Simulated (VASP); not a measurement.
# Se: relaxation of cell and atoms with PBEsol

Se:

```xyz
8
Lattice="5.9802 0.0000 0.0000 0.0000 5.9802 0.0000 0.0000 0.0000 5.9802" Properties=species:S:1:pos:R:3 pbc="T T T"
Se    2.9901    2.9901    2.9901
Se    0.0000    0.0000    0.0000
Se    1.4950    0.0000    2.9901
Se    2.9901    1.4950    0.0000
Se    2.9901    4.4851    0.0000
Se    4.4851    0.0000    2.9901
Se    0.0000    2.9901    4.4851
Se    0.0000    2.9901    1.4950
```

The cell was built by a generator and needn't be a form met in nature.

```
Program                : VASP 6.6.1
Task                   : relaxation of cell and atoms
Functional             : PBEsol
Potentials or basis    : VASP PAW PBE potentials, release 64 (Se)
Cutoff                 : 600 eV
k mesh                 : 4 × 4 × 4
Occupations            : gaussian, width 0.1 eV
Spin                   : no spin polarisation
Dipole correction      : no
Further INCAR settings : ALGO = Normal; EDIFF = 1e-07; IBRION = 2; EDIFFG = -0.04; NSW = 90; ISIF = 3
```

| Quantity | Value |
| --- | --- |
| Relaxed volume | 19.79 Å³/atom |
| Relaxed cell | a = 5.410 Å, b = 5.410 Å, c = 5.410 Å, α = 90.00°, β = 90.00°, γ = 90.00° |
| Space group after relaxing (to 0.05 Å) | Pm-3n (No. 223) |
| Energy gained by relaxing | 347.0 meV/atom |
| Ionic steps | 2 |
| Pressure after relaxing | -0.2 GPa |

The path:
| step | energy change (eV) | largest force (eV/Å) | pressure (GPa) | volume (Å³) |
| --- | --- | --- | --- | --- |
| 1 | 0.0000 | 0.0000 | -11.85 | 213.86 |
| 2 | -2.7763 | 0.0000 | -0.17 | 158.31 |

Final structure:
```yaml
crystal:
  lattice:
    - [5.40963, 0.00000, 0.00000]
    - [0.00000, 5.40963, 0.00000]
    - [0.00000, 0.00000, 5.40963]
  atoms:
    - { symbol: Se, position: [0.50000, 0.50000, 0.50000] }
    - { symbol: Se, position: [0.00000, 0.00000, 0.00000] }
    - { symbol: Se, position: [0.25000, 0.00000, 0.50000] }
    - { symbol: Se, position: [0.50000, 0.25000, 0.00000] }
    - { symbol: Se, position: [0.50000, 0.75000, 0.00000] }
    - { symbol: Se, position: [0.75000, 0.00000, 0.50000] }
    - { symbol: Se, position: [0.00000, 0.50000, 0.75000] }
    - { symbol: Se, position: [0.00000, 0.50000, 0.25000] }
```

Levels at points of the mesh, in eV from the Fermi level:
| k point | band 21 | band 22 | band 23 | band 24 | band 25 | band 26 | band 27 | band 28 |
| --- | --- | --- | --- | --- | --- | --- | --- | --- |
| (0.00, 0.00, 0.00) | -0.24 | -0.24 | -0.24 | 0.08 | 0.08 | 0.08 | 1.66 | 1.66 |
| (0.50, 0.00, 0.00) | -1.20 | -1.20 | -0.50 | -0.50 | 0.20 | 0.20 | 1.55 | 1.55 |
| (0.50, 0.50, 0.00) | -1.38 | -0.64 | -0.24 | -0.24 | 0.36 | 0.36 | 0.48 | 0.51 |
| (0.50, 0.50, 0.50) | -1.05 | -1.05 | -0.88 | -0.88 | -0.88 | -0.88 | -0.40 | -0.40 |

Run time: 2.5 min on 1 thread of Intel(R) Xeon(R) Platinum 8488C (Sapphire Rapids), on a shared host, peak memory 0.34 GiB.

Caveat: the volume moved by over 15 % at a fixed basis, so the end points are rough; the bands computed are all filled at some k points, so no gap is given; the PAW data sets were made with another functional, which shifts forces and pressure a little.

Follow-up:

There is a warning in the output of the VASP run above:

```
Your highest band is occupied at some k-points! Unless you are
performing a calculation for an insulator or semiconductor, without
unoccupied bands, you have included TOO FEW BANDS!! Please increase
the parameter NBANDS in file INCAR to ensure that the highest band
is unoccupied at all k-points. It is always recommended to include
a few unoccupied bands to accelerate the convergence of
molecular-dynamics runs (even for insulators or semiconductors),
since the presence of unoccupied bands improves wavefunction
prediction and helps to suppress 'band-crossings'.
```

With 29 bands the highest one wasn't always empty. A run without an empty band can't tell whether further states should be occupied, and if they should, its results are off.

The run was repeated with this line in the INCAR, all else as before:

```
NBANDS = 41
```

The warning no longer appears.

|  | first run | second run |
| --- | --- | --- |
| energy per atom, σ → 0 (eV) | -3.2052 | -3.2099 |
| relaxed volume per atom (Å³) | 19.79 | 19.77 |
| relaxed length of the first cell vector (Å) | 5.410 | 5.408 |

With the change the energy per atom falls by 0.0047 eV. As far as this setting goes, the second run's values are the better ones. But the second run ends far from its input cell, whose plane waves it kept, so it should be relaxed again from there. The other settings and the input cell are as before, and weren't tested.

Both runs used VASP 6.6.1, the later one in a build with local bug fixes that don't change this comparison. The second took 116 s on one core of an Intel Xeon 6975P-C, on a shared host.

The run was launched with:

```sh
cat potpaw_PBE.64/Se/POTCAR > POTCAR
mpirun -np 1 vasp_std > vasp.out
```
